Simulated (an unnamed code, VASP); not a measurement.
# Cross-check of GaAs between VASP and the unnamed code, part 2 of 2

One calculation is typed for both programs; each brings its own data sets. How far apart do they land? The cell is taken from a series of runs on this material, whose earlier steps may have relaxed, scaled, displaced or heated it; both programs get it as it stands.

VASP 6.6.1 and the unnamed code.

So far: The starting structure; the unnamed code: dielectric response, r2SCAN.

## (3) VASP: dielectric response, r2SCAN

Level of this step: r2SCAN; plane waves and PAW (As, Ga_d) (VASP).

The same cell, functional and mesh now go to VASP, with its own data sets.

Lines of VASP's logs that name or quote its potential files are left out.

Contents of INCAR:

```
SYSTEM = GaAs
PREC = Accurate
ENCUT = 440
EDIFF = 1E-08
NELM = 120
ISMEAR = 0
SIGMA = 0.01
LREAL = .FALSE.
ALGO = Normal
METAGGA = R2SCAN
LASPH = .TRUE.
NBANDS = 15
LORBIT = 11
LWAVE = .FALSE.
LCHARG = .FALSE.
ISIF = 2
LCALCEPS = .TRUE.
LPEAD = .TRUE.
GGA_COMPAT = .FALSE.
EFERMI = MIDGAP
LMIXTAU = .TRUE.
KPAR = 2
```

Contents of POSCAR:

```
GaAs
1.0
    0.0000000000      2.8268500000      2.8268500000
    2.8268500000      0.0000000000      2.8268500000
    2.8268500000      2.8268500000      0.0000000000
As Ga
1 1
Direct
    0.7500000000      0.7500000000      0.7500000000
    0.0000000000      0.0000000000      0.0000000000
```

Contents of KPOINTS:

```
Automatic mesh
0
Gamma
7 7 7
0 0 0
```

Potentials, in the order of the species: As and Ga_d (PBE family, release 64).

On the command line:

```sh
$ mpirun -np 2 vasp_std
```

Numbers of over 12 decimals in the logs are rounded to 6 here.

What it wrote:

```text
[banner, memory and clock lines left out]
running    2 mpi-ranks, on    1 nodes
 distrk:  each k-point on    1 cores,    2 groups
 distr:  one band on    1 cores,    1 groups

 POSCAR found type information on POSCAR AsGa
 POSCAR found :  2 types and       2 ions
|                                                                             |
|               ----> ADVICE to this user running VASP <----                  |
|                                                                             |
|     You enforced a specific xc type in the INCAR file but a different       |
|     [... a line on the potential file left out ...]
|     I HOPE YOU KNOW WHAT YOU ARE DOING!                                     |
|                                                                             |

 LDA part: xc-table for (None), standard interpolation
 POSCAR, INCAR and KPOINTS ok, starting setup
 FFT: planning ... GRIDC
 FFT: planning ... GRID_SOFT
 FFT: planning ... GRID
 WAVECAR not read
 entering main loop
       N       E                     dE             d eps       ncg     rms          rms(c)
DAV:   1     0.646160121860E+02    0.64616E+02   -0.86497E+03   600   0.154E+03
DAV:   2    -0.224291241180E+02   -0.87045E+02   -0.82976E+02   677   0.319E+02
DAV:   3    -0.290214972731E+02   -0.65924E+01   -0.65704E+01   726   0.709E+01
DAV:   4    -0.291252424312E+02   -0.10375E+00   -0.10373E+00   691   0.996E+00
DAV:   5    -0.291268527577E+02   -0.16103E-02   -0.16103E-02   803   0.111E+00    0.318E+00
DAV:   6    -0.269921854109E+02    0.21347E+01   -0.56494E-01   684   0.150E+01    0.195E+00
DAV:   7    -0.270952744465E+02   -0.10309E+00   -0.29837E-01   649   0.662E+00    0.873E-01
DAV:   8    -0.270218159841E+02    0.73458E-01   -0.13224E-01   614   0.440E+00    0.355E-01
DAV:   9    -0.269498842634E+02    0.71932E-01   -0.23247E-01   607   0.403E+00    0.227E-01
DAV:  10    -0.269550610888E+02   -0.51768E-02   -0.81108E-02   600   0.238E+00    0.734E-02
DAV:  11    -0.270436584002E+02   -0.88597E-01   -0.46838E-02   600   0.174E+00    0.615E-02
DAV:  12    -0.270425239098E+02    0.11345E-02   -0.98024E-04   789   0.276E-01    0.297E-02
DAV:  13    -0.270460692266E+02   -0.35453E-02   -0.10066E-03   621   0.316E-01    0.138E-02
DAV:  14    -0.270465218888E+02   -0.45266E-03   -0.30075E-04   684   0.197E-01    0.514E-03
DAV:  15    -0.270465986263E+02   -0.76738E-04   -0.79918E-05   621   0.991E-02    0.638E-03
DAV:  16    -0.270466118658E+02   -0.13240E-04   -0.20260E-06   803   0.134E-02    0.424E-03
DAV:  17    -0.270466209217E+02   -0.90559E-05   -0.13127E-06   628   0.118E-02    0.147E-03
DAV:  18    -0.270466243682E+02   -0.34465E-05   -0.17693E-06   628   0.131E-02    0.302E-04
DAV:  19    -0.270466246052E+02   -0.23698E-06   -0.32077E-08   782   0.171E-03    0.224E-04
DAV:  20    -0.270466244046E+02    0.20063E-06   -0.10274E-08   517   0.122E-03    0.304E-04
DAV:  21    -0.270466245019E+02   -0.97347E-07   -0.61702E-09   531   0.880E-04    0.186E-04
DAV:  22    -0.270466244662E+02    0.35656E-07   -0.81428E-10   363   0.335E-04    0.139E-04
DAV:  23    -0.270466245564E+02   -0.90149E-07   -0.69973E-10   328   0.405E-04    0.193E-05
DAV:  24    -0.270466245476E+02    0.87780E-08   -0.57783E-10   342   0.210E-04
|                                                                             |
|           W    W    AA    RRRRR   N    N  II  N    N   GGGG   !!!           |
|           W    W   A  A   R    R  NN   N  II  NN   N  G    G  !!!           |
|           W    W  A    A  R    R  N N  N  II  N N  N  G       !!!           |
|           W WW W  AAAAAA  RRRRR   N  N N  II  N  N N  G  GGG   !            |
|           WW  WW  A    A  R   R   N   NN  II  N   NN  G    G                |
|           W    W  A    A  R    R  N    N  II  N    N   GGGG   !!!           |
|                                                                             |
|     One or more components of EFIELD_PEAD are too large for comfort. In     |
|     all probability, you are too near to the onset of Zener tunneling.      |
|                                                                             |
|          e |E dot A_1| =  0.00000 > 1/10, E_g/N_1 =  0.01423                |
|          e |E dot A_2| =  0.02827 > 1/10, E_g/N_2 =  0.01423                |
|          e |E dot A_3| =  0.02827 > 1/10, E_g/N_3 =  0.01423                |
|                                                                             |
|     Possible SOLUTIONS:                                                     |
|      ) Choose a smaller electric field.                                     |
|      ) Use a less dense grid of k-points.                                   |
|                                                                             |
[...]
DMP:  33    -0.270465829251E+02   -0.88089E-08   -0.79504E-08  1500   0.873E-08   0.215E-07
 final diagonalization full
 p_tot=( -0.708E+01 -0.706E+01 -0.708E+01 )
dp_tot=(  0.435E-04  0.252E-01  0.436E-04 )  diag[e(oo)]=(    ---   11.08831    ---   )
|                                                                             |
|           W    W    AA    RRRRR   N    N  II  N    N   GGGG   !!!           |
|           W    W   A  A   R    R  NN   N  II  NN   N  G    G  !!!           |
|           W    W  A    A  R    R  N N  N  II  N N  N  G       !!!           |
[...]
DMP:   5    -0.270465650545E+02   -0.11522E-04   -0.87464E-05  1500   0.106E-04   0.216E-04
 p_tot=( -0.708E+01 -0.708E+01 -0.706E+01 )
dp_tot=(  0.438E-04  0.439E-04  0.213E-01 )  diag[e(oo)]=(    ---      ---    9.54646 )
DMP:   6    -0.270465719725E+02   -0.69180E-05   -0.48268E-05  1500   0.544E-05   0.128E-04
 p_tot=( -0.708E+01 -0.708E+01 -0.706E+01 )
dp_tot=(  0.437E-04  0.436E-04  0.223E-01 )  diag[e(oo)]=(    ---      ---    9.92931 )
DMP:   7    -0.270465758085E+02   -0.38360E-05   -0.27297E-05  1500   0.313E-05   0.712E-05
 p_tot=( -0.708E+01 -0.708E+01 -0.706E+01 )
dp_tot=(  0.435E-04  0.435E-04  0.230E-01 )  diag[e(oo)]=(    ---      ---   10.21633 )
DMP:   8    -0.270465780427E+02   -0.22342E-05   -0.16804E-05  1500   0.194E-05   0.434E-05
 p_tot=( -0.708E+01 -0.708E+01 -0.706E+01 )
dp_tot=(  0.437E-04  0.436E-04  0.236E-01 )  diag[e(oo)]=(    ---      ---   10.44447 )
DMP:   9    -0.270465794514E+02   -0.14088E-05   -0.10664E-05  1500   0.119E-05   0.284E-05
 p_tot=( -0.708E+01 -0.708E+01 -0.706E+01 )
dp_tot=(  0.439E-04  0.439E-04  0.240E-01 )  diag[e(oo)]=(    ---      ---   10.61311 )
DMP:  10    -0.270465803573E+02   -0.90586E-06   -0.68845E-06  1500   0.749E-06   0.187E-05
 p_tot=( -0.708E+01 -0.708E+01 -0.706E+01 )
dp_tot=(  0.439E-04  0.438E-04  0.243E-01 )  diag[e(oo)]=(    ---      ---   10.72532 )
DMP:  11    -0.270465809543E+02   -0.59696E-06   -0.46980E-06  1500   0.512E-06   0.127E-05
 p_tot=( -0.708E+01 -0.708E+01 -0.706E+01 )
dp_tot=(  0.436E-04  0.436E-04  0.245E-01 )  diag[e(oo)]=(    ---      ---   10.79497 )
DMP:  12    -0.270465813715E+02   -0.41718E-06   -0.33747E-06  1500   0.365E-06   0.921E-06
 p_tot=( -0.708E+01 -0.708E+01 -0.706E+01 )
dp_tot=(  0.433E-04  0.434E-04  0.246E-01 )  diag[e(oo)]=(    ---      ---   10.83907 )
DMP:  13    -0.270465816758E+02   -0.30438E-06   -0.24960E-06  1500   0.267E-06   0.686E-06
 p_tot=( -0.708E+01 -0.708E+01 -0.706E+01 )
dp_tot=(  0.431E-04  0.432E-04  0.246E-01 )  diag[e(oo)]=(    ---      ---   10.87088 )
DMP:  14    -0.270465819043E+02   -0.22847E-06   -0.19128E-06  1500   0.206E-06   0.525E-06
 p_tot=( -0.708E+01 -0.708E+01 -0.706E+01 )
dp_tot=(  0.430E-04  0.432E-04  0.247E-01 )  diag[e(oo)]=(    ---      ---   10.89776 )
DMP:  15    -0.270465820824E+02   -0.17805E-06   -0.15185E-06  1500   0.164E-06   0.415E-06
 p_tot=( -0.708E+01 -0.708E+01 -0.706E+01 )
dp_tot=(  0.430E-04  0.431E-04  0.248E-01 )  diag[e(oo)]=(    ---      ---   10.92225 )
DMP:  16    -0.270465822254E+02   -0.14304E-06   -0.12317E-06  1500   0.133E-06   0.336E-06
 p_tot=( -0.708E+01 -0.708E+01 -0.706E+01 )
dp_tot=(  0.430E-04  0.431E-04  0.248E-01 )  diag[e(oo)]=(    ---      ---   10.94435 )
DMP:  17    -0.270465823420E+02   -0.11662E-06   -0.10145E-06  1500   0.110E-06   0.276E-06
 p_tot=( -0.708E+01 -0.708E+01 -0.706E+01 )
dp_tot=(  0.430E-04  0.432E-04  0.249E-01 )  diag[e(oo)]=(    ---      ---   10.96358 )
DMP:  18    -0.270465824386E+02   -0.96558E-07   -0.84701E-07  1500   0.922E-07   0.230E-06
 p_tot=( -0.708E+01 -0.708E+01 -0.706E+01 )
dp_tot=(  0.430E-04  0.432E-04  0.249E-01 )  diag[e(oo)]=(    ---      ---   10.97991 )
DMP:  19    -0.270465825195E+02   -0.80958E-07   -0.71337E-07  1500   0.778E-07   0.193E-06
 p_tot=( -0.708E+01 -0.708E+01 -0.706E+01 )
dp_tot=(  0.430E-04  0.432E-04  0.250E-01 )  diag[e(oo)]=(    ---      ---   10.99378 )
DMP:  20    -0.270465825878E+02   -0.68287E-07   -0.60409E-07  1500   0.660E-07   0.164E-06
 p_tot=( -0.708E+01 -0.708E+01 -0.706E+01 )
dp_tot=(  0.430E-04  0.432E-04  0.250E-01 )  diag[e(oo)]=(    ---      ---   11.00585 )
DMP:  21    -0.270465826457E+02   -0.57906E-07   -0.51347E-07  1500   0.562E-07   0.139E-06
 p_tot=( -0.708E+01 -0.708E+01 -0.706E+01 )
dp_tot=(  0.431E-04  0.432E-04  0.250E-01 )  diag[e(oo)]=(    ---      ---   11.01662 )
DMP:  22    -0.270465826949E+02   -0.49211E-07   -0.43753E-07  1500   0.479E-07   0.118E-06
 p_tot=( -0.708E+01 -0.708E+01 -0.706E+01 )
dp_tot=(  0.431E-04  0.432E-04  0.250E-01 )  diag[e(oo)]=(    ---      ---   11.02636 )
DMP:  23    -0.270465827369E+02   -0.41972E-07   -0.37350E-07  1500   0.409E-07   0.101E-06
 p_tot=( -0.708E+01 -0.708E+01 -0.706E+01 )
dp_tot=(  0.431E-04  0.432E-04  0.251E-01 )  diag[e(oo)]=(    ---      ---   11.03517 )
DMP:  24    -0.270465827727E+02   -0.35745E-07   -0.31927E-07  1500   0.350E-07   0.863E-07
 p_tot=( -0.708E+01 -0.708E+01 -0.706E+01 )
dp_tot=(  0.431E-04  0.433E-04  0.251E-01 )  diag[e(oo)]=(    ---      ---   11.04309 )
DMP:  25    -0.270465828032E+02   -0.30510E-07   -0.27317E-07  1500   0.299E-07   0.738E-07
 p_tot=( -0.708E+01 -0.708E+01 -0.706E+01 )
dp_tot=(  0.431E-04  0.433E-04  0.251E-01 )  diag[e(oo)]=(    ---      ---   11.05019 )
DMP:  26    -0.270465828294E+02   -0.26193E-07   -0.23389E-07  1500   0.257E-07   0.632E-07
 p_tot=( -0.708E+01 -0.708E+01 -0.706E+01 )
dp_tot=(  0.431E-04  0.433E-04  0.251E-01 )  diag[e(oo)]=(    ---      ---   11.05657 )
DMP:  27    -0.270465828518E+02   -0.22399E-07   -0.20035E-07  1500   0.220E-07   0.541E-07
 p_tot=( -0.708E+01 -0.708E+01 -0.706E+01 )
dp_tot=(  0.432E-04  0.433E-04  0.251E-01 )  diag[e(oo)]=(    ---      ---   11.06237 )
DMP:  28    -0.270465828710E+02   -0.19210E-07   -0.17168E-07  1500   0.188E-07   0.464E-07
 p_tot=( -0.708E+01 -0.708E+01 -0.706E+01 )
dp_tot=(  0.432E-04  0.433E-04  0.251E-01 )  diag[e(oo)]=(    ---      ---   11.06766 )
DMP:  29    -0.270465828874E+02   -0.16427E-07   -0.14714E-07  1500   0.161E-07   0.397E-07
 p_tot=( -0.708E+01 -0.708E+01 -0.706E+01 )
dp_tot=(  0.432E-04  0.433E-04  0.251E-01 )  diag[e(oo)]=(    ---      ---   11.07252 )
DMP:  30    -0.270465829015E+02   -0.14089E-07   -0.12613E-07  1500   0.138E-07   0.341E-07
 p_tot=( -0.708E+01 -0.708E+01 -0.706E+01 )
dp_tot=(  0.432E-04  0.434E-04  0.252E-01 )  diag[e(oo)]=(    ---      ---   11.07698 )
DMP:  31    -0.270465829135E+02   -0.12061E-07   -0.10814E-07  1500   0.119E-07   0.292E-07
 p_tot=( -0.708E+01 -0.708E+01 -0.706E+01 )
dp_tot=(  0.432E-04  0.434E-04  0.252E-01 )  diag[e(oo)]=(    ---      ---   11.08108 )
DMP:  32    -0.270465829238E+02   -0.10292E-07   -0.92719E-08  1500   0.102E-07   0.250E-07
 p_tot=( -0.708E+01 -0.708E+01 -0.706E+01 )
dp_tot=(  0.432E-04  0.434E-04  0.252E-01 )  diag[e(oo)]=(    ---      ---   11.08485 )
DMP:  33    -0.270465829327E+02   -0.88953E-08   -0.79504E-08  1500   0.873E-08   0.215E-07
 final diagonalization full
 p_tot=( -0.708E+01 -0.708E+01 -0.706E+01 )
dp_tot=(  0.432E-04  0.434E-04  0.252E-01 )  diag[e(oo)]=(    ---      ---   11.08831 )
   1 F= -.27046583E+02 E0= -.27046583E+02  d E =0.000000E+00
```

Parts of OUTCAR (step 3):

```text
ion  position               nearest neighbor table
   1  0.750  0.750  0.750-   2 2.45   2 2.45   2 2.45   2 2.45
   2  0.000  0.000  0.000-   1 2.45   1 2.45   1 2.45   1 2.45

  LATTYP: Found a face centered cubic cell.
 ALAT       =     5.6537000000

 Subroutine GETGRP returns: Found 24 space group operations
 (whereof 24 operations were pure point group operations)

The static configuration has the point symmetry T_d .

 Found     20 irreducible k-points:

   k-points           NKPTS =     20   k-points in BZ     NKDIM =     20   number of bands    NBANDS=     15

   dimension x,y,z NGX =    28 NGY =   28 NGZ =   28
   dimension x,y,z NGXF=    56 NGYF=   56 NGZF=   56

   ENCUT  =  440.0 eV  32.34 Ry    5.69 a.u.   6.84  6.84  6.84*2*pi/ulx,y,z

   NELECT =      18.0000    total number of electrons

 k-points in reciprocal lattice and weights: Automatic mesh
   0.00000000  0.00000000  0.00000000       0.003
   0.14285714  0.00000000  0.00000000       0.023
   0.28571429  0.00000000  0.00000000       0.023
   0.42857143  0.00000000  0.00000000       0.023
   0.14285714  0.14285714  0.00000000       0.017
   0.28571429  0.14285714  0.00000000       0.070
   0.42857143  0.14285714  0.00000000       0.070
  -0.42857143  0.14285714  0.00000000       0.070
  -0.28571429  0.14285714  0.00000000       0.070
[...]
-0.42857143  0.42857143  0.14285714       0.070
  -0.28571429  0.42857143  0.14285714       0.070

 average (electrostatic) potential at core
       1 -54.9102       2 -71.2570

            Ionic dipole moment: p[ion]=(    -7.06712    -7.06712    -7.06712 ) |e| Angst

 Total electronic dipole moment: p[elc]=(    -0.01678    -0.01678     0.00837 ) |e| Angst

 MACROSCOPIC STATIC DIELECTRIC TENSOR (including local field effects)
 ------------------------------------------------------
          11.088311     0.000000     0.000000
           0.000000    11.088311    -0.000000
          -0.000000     0.000000    11.088311
 ------------------------------------------------------

 PIEZOELECTRIC TENSOR (including local field effects) (C/m^2)
          XX          YY          ZZ          XY          YZ          ZX
  --------------------------------------------------------------------------------
  x     0.00000    -0.00000    -0.00000     0.00000     0.81428    -0.00000
  y    -0.00000     0.00000    -0.00000     0.00000    -0.00000     0.81428
  z    -0.00000    -0.00000     0.00000     0.81428     0.00000    -0.00000

 BORN EFFECTIVE CHARGES (including local field effects) (in |e|, cummulative output)
 ---------------------------------------------------------------------------------
 ion    1
    1    -2.13287     0.00000    -0.00000
    2     0.00000    -2.13287    -0.00000
    3     0.00000     0.00000    -2.13287
 ion    2
    1     2.13287     0.00000     0.00000
    2     0.00000     2.13287     0.00000
    3     0.00000    -0.00000     2.13287

  Total        0.1413105      0.1413105      0.1413105      0.0000000     -0.0000000      0.0000000
  in kB        5.0112577      5.0112577      5.0112577      0.0000000     -0.0000000      0.0000000
  external PRESSURE =       5.0112577 kB  Pullay stress =       0.0000000 kB

  energy-cutoff  :      440.00
  volume of cell :       45.18
      direct lattice vectors                 reciprocal lattice vectors
     0.000000000  2.826850000  2.826850000    -0.176875321  0.176875321  0.176875321
     2.826850000  0.000000000  2.826850000     0.176875321 -0.176875321  0.176875321
     2.826850000  2.826850000  0.000000000     0.176875321  0.176875321 -0.176875321

 POSITION                                       TOTAL-FORCE (eV/Angst)
 -----------------------------------------------------------------------------------
      4.24027      4.24027      4.24027        -0.000000      0.000000      0.000000
      0.00000      0.00000      0.00000         0.000000     -0.000000     -0.000000
 -----------------------------------------------------------------------------------
    total drift:                                0.000002      0.000002      0.000002
```

The log warns that the applied field is near the limit of Zener tunnelling for this mesh, so the response is less certain.

## (4) Differences

Known differences besides the potentials themselves: VASP keeps PBE cores, the unnamed code makes them for the functional; fixed occupations in the unnamed code, narrow Gaussian smearing in VASP; VASP's response is taken on the typed mesh, the unnamed code refines its own for the field response alone; the data sets hold 28 valence electrons in the unnamed code (on its default PAW (the set named soft_2) files) and 18 in VASP; the cutoff is 500 eV in the unnamed code and 440 eV in VASP; VASP takes ε∞ from a finite field, the unnamed code from linear response. Total energies have different zeros and are not compared.

Both answers:

```csv
quantity,unnamed code,VASP,difference
ε∞ xx,11.52,11.09,+3.90 %
ε∞ yy,11.52,11.09,+3.90 %
ε∞ zz,11.52,11.09,+3.90 %
```

## (5) Results

* difference in ε∞ xx (dielectric response, r2SCAN): 3.9 %

**Reading.** The difference in ε∞ xx is 3.9 % (dielectric response, r2SCAN), within the 5 % picked in this series as the mark of a large difference. The data sets hold unlike numbers of valence electrons (28 in the unnamed code and 18 in VASP), so part of the differences comes from the potentials. Such differences can come from data sets, numerical settings and the points named under the comparisons, not from the functional's error against experiment.

## Rerun: the field's strength, and how tightly its response was converged

The log of VASP's dielectric run in step 3 has this warning:

```text
 -----------------------------------------------------------------------------
|                                                                             |
|           W    W    AA    RRRRR   N    N  II  N    N   GGGG   !!!           |
|           W    W   A  A   R    R  NN   N  II  NN   N  G    G  !!!           |
|           W    W  A    A  R    R  N N  N  II  N N  N  G       !!!           |
|           W WW W  AAAAAA  RRRRR   N  N N  II  N  N N  G  GGG   !            |
|           WW  WW  A    A  R   R   N   NN  II  N   NN  G    G                |
|           W    W  A    A  R    R  N    N  II  N    N   GGGG   !!!           |
|                                                                             |
|     One or more components of EFIELD_PEAD are too large for comfort. In     |
|     all probability, you are too near to the onset of Zener tunneling.      |
|                                                                             |
|          e |E dot A_1| =  0.00000 > 1/10, E_g/N_1 =  0.01423                |
|          e |E dot A_2| =  0.02827 > 1/10, E_g/N_2 =  0.01423                |
|          e |E dot A_3| =  0.02827 > 1/10, E_g/N_3 =  0.01423                |
|                                                                             |
|     Possible SOLUTIONS:                                                     |
|      ) Choose a smaller electric field.                                     |
|      ) Use a less dense grid of k-points.                                   |
|                                                                             |
 -----------------------------------------------------------------------------
```

A finite field only has a stable state while its potential drop over the cells that the k mesh samples stays well below the gap. This field is past VASP's margin for that.

The rerun applies a weaker field. A weak field changes the energy so little that EDIFF has to be far tighter too. Changes to INCAR:

```diff
-EDIFF = 1E-08
+EDIFF = 1E-11
-NELM = 120
+NELM = 500
+EFIELD_PEAD = 0.002 0.002 0.002
```

VASP rounds the bands to 16 for these ranks. Before and after:

| run | field (eV/Å) | ε∞ xx | Born charge xx of the first As (e) | Born charge xx of the first Ga (e) |
| --- | --- | --- | --- | --- |
| first run | 0.01 | 11.088 | -2.133 | 2.133 |
| tighter thresholds | 0.01 | 11.129 | -2.135 | 2.135 |
| test | 0.004 | 11.125 | -2.135 | 2.135 |
| rerun | 0.002 | 11.122 | -2.135 | 2.135 |

The last step of the series changes these results by at most 0.003 in ε∞ and 0.001 e, which is about how well the rerun is converged in this setting. The warning on the field is gone from the rerun's log. The first run was on 2 MPI ranks of AMD EPYC 7R43 (Zen 3), shared host. The new runs used another build of VASP 6.6.1, on 16 MPI ranks of AMD EPYC (Zen 3) in a virtual machine, shared host.

ε∞ xx goes from 11.088 to 11.122 (+0.3 %) and the Born charge xx of the first As goes from -2.133 to -2.135 e (+0.1 %). The second row already has most of that change, so it comes mainly from how the first run was converged. The piezoelectric tensor changes by up to 1.9 % of its largest element. The other numbers above are still those of the first settings.

Beside the unnamed code, whose run is unchanged (differences are the unnamed code less VASP):

| quantity | unnamed code | VASP, first | VASP, rerun | difference, first | difference, rerun |
| --- | --- | --- | --- | --- | --- |
| ε∞ xx | 11.520 | 11.088 | 11.122 | +0.432 | +0.398 |

[Lines on the potential files, build, host, timing and source positions are cut from VASP's logs without a mark.]

[Logs are printed without paths, hosts, clocks, repeated set-up lines and the standing remarks that a program may print on its own settings, such as how far it seeks lower states.]

[Hosts, paths, dates, database ids (printed as entryN), source tags and the programs' standing remarks are cut or masked in the printed files.]
